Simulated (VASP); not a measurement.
Write the native input for VASP 6.6.1 that does the following.

- Task: single point
- Functional: r2SCAN
- Potentials or basis: VASP PAW PBE potentials, release 64 (Ti_sv)
- Cutoff: 440 eV
- k mesh: 7 × 7 × 1
- Occupations: fermi-dirac, width 0.2 eV
- Spin: no spin polarisation
- Dipole correction: yes
- Further INCAR settings: ALGO = Normal; EDIFF = 1e-06; NBANDS = 25

System: Ti, a slab with vacuum.

```
Ti
1.0
     2.87085    0.00000    0.00000
     1.43543    2.48623    0.00000
     0.00000    0.00000   10.68808
Ti
3
Direct
  0.00000 0.00000 0.28069
  0.66667 0.66667 0.50000
  0.33333 0.33333 0.71931
```

The input as run:

POSCAR

```
Ti
1.0
    2.8708540000      0.0000000000      0.0000000000
    1.4354270000      2.4862324946      0.0000000000
    0.0000000000      0.0000000000     10.6880849507
Ti
3
Direct
    0.0000000000      0.0000000000      0.2806863918
    0.6666666667      0.6666666667      0.5000000000
    0.3333333333      0.3333333333      0.7193136082
```

INCAR.step1

```
PREC     = Accurate       # precision mode
ENCUT    = 440            # plane-wave cutoff, eV
ISMEAR   = -1             # smearing method
SIGMA    = 0.2            # smearing width, eV
LREAL    = F              # projectors in reciprocal space
LASPH    = T              # aspherical terms in the spheres
NELM     = 120            # most SCF steps
LDIPOL   = T            
IDIPOL   = 3            
DIPOL    = 0.5 0.5 0.500
NBANDS   = 25             # bands
GGA      = PE             # functional
ALGO     = Normal         # electronic algorithm
EDIFF    = 1E-5           # SCF threshold, eV
LWAVE    = T              # write WAVECAR
LCHARG   = F              # write CHGCAR
GGA_COMPAT= F            
NELMDL   = -8
```

INCAR.step2

```
PREC     = Accurate       # precision mode
ENCUT    = 440            # plane-wave cutoff, eV
EDIFF    = 1E-6           # SCF threshold, eV
ISMEAR   = -1             # smearing method
SIGMA    = 0.2            # smearing width, eV
LREAL    = F              # projectors in reciprocal space
LASPH    = T              # aspherical terms in the spheres
NELM     = 120            # most SCF steps
ALGO     = Normal         # electronic algorithm
ISIF     = 2              # what is computed and relaxed
LWAVE    = F              # write WAVECAR
LCHARG   = F              # write CHGCAR
LDIPOL   = T            
IDIPOL   = 3            
DIPOL    = 0.5 0.5 0.500
METAGGA  = R2SCAN         # meta-GGA
LMIXTAU  = T            
NBANDS   = 25             # bands
ISTART   = 1            
GGA_COMPAT= F
```

KPOINTS

```
regular mesh
0
Gamma
  7 7 1
```

Potentials or basis: VASP PAW PBE potentials, release 64 (Ti_sv).

Run with:

```console
$ cat potpaw_PBE.64/Ti_sv/POTCAR > POTCAR
$ cp INCAR.step1 INCAR
$ mpirun -np 1 vasp_std > vasp.out
$ cp INCAR.step2 INCAR
$ mpirun -np 1 vasp_std > vasp.out
```

Results of the run:

```json
{
  "Largest force": "0.084 eV/Å",
  "Band gap on the k mesh": "zero (bands 18 and 19 overlap by 0.72 eV)"
}
```

Caveat: the k points lie up to 0.36 Å⁻¹ apart, too coarse for converged energies and pressures of a metal; the PAW data sets were made with another functional, which shifts forces and pressure a little.

It took 52 s on 1 thread of Intel(R) Xeon(R) 6975P-C (Granite Rapids), with other jobs on the host, peak memory 0.17 GiB.

A second look at the settings:

There is a warning in the output of the VASP run above:

```
The minimum charge density times volume of the cell along the axis
of the dipole correction is larger 1E-1, which could mean that your
workfunction is not accurate as there is no field free region in
your cell. Please consider either increasing the size of your cell
along the dipole correction (vacuum dimension) or perhaps
increasing the precision of your calculation.
```

The vacuum is too thin. The density hasn't died away where the dipole correction puts its step in the potential, so the correction isn't reliable.

The run was repeated with 8 Å more vacuum around the slab, and nothing else changed.

The warning no longer appears.

|  | first run | second run |
| --- | --- | --- |
| energy per atom, σ → 0 (eV) | -12.2634 | -12.2384 |
| largest force on an atom (eV/Å) | 0.084 | 0.151 |

With the change the energy per atom rises by 0.0250 eV and the largest force rises by 0.067 eV/Å. As far as this setting goes, the second run's values are the better ones. The other settings are as before, and weren't tested.

Both runs used VASP 6.6.1, the later one in a build with local bug fixes that don't change this comparison. The second took 105 s on one core of an Intel Xeon 6975P-C, on a shared host.
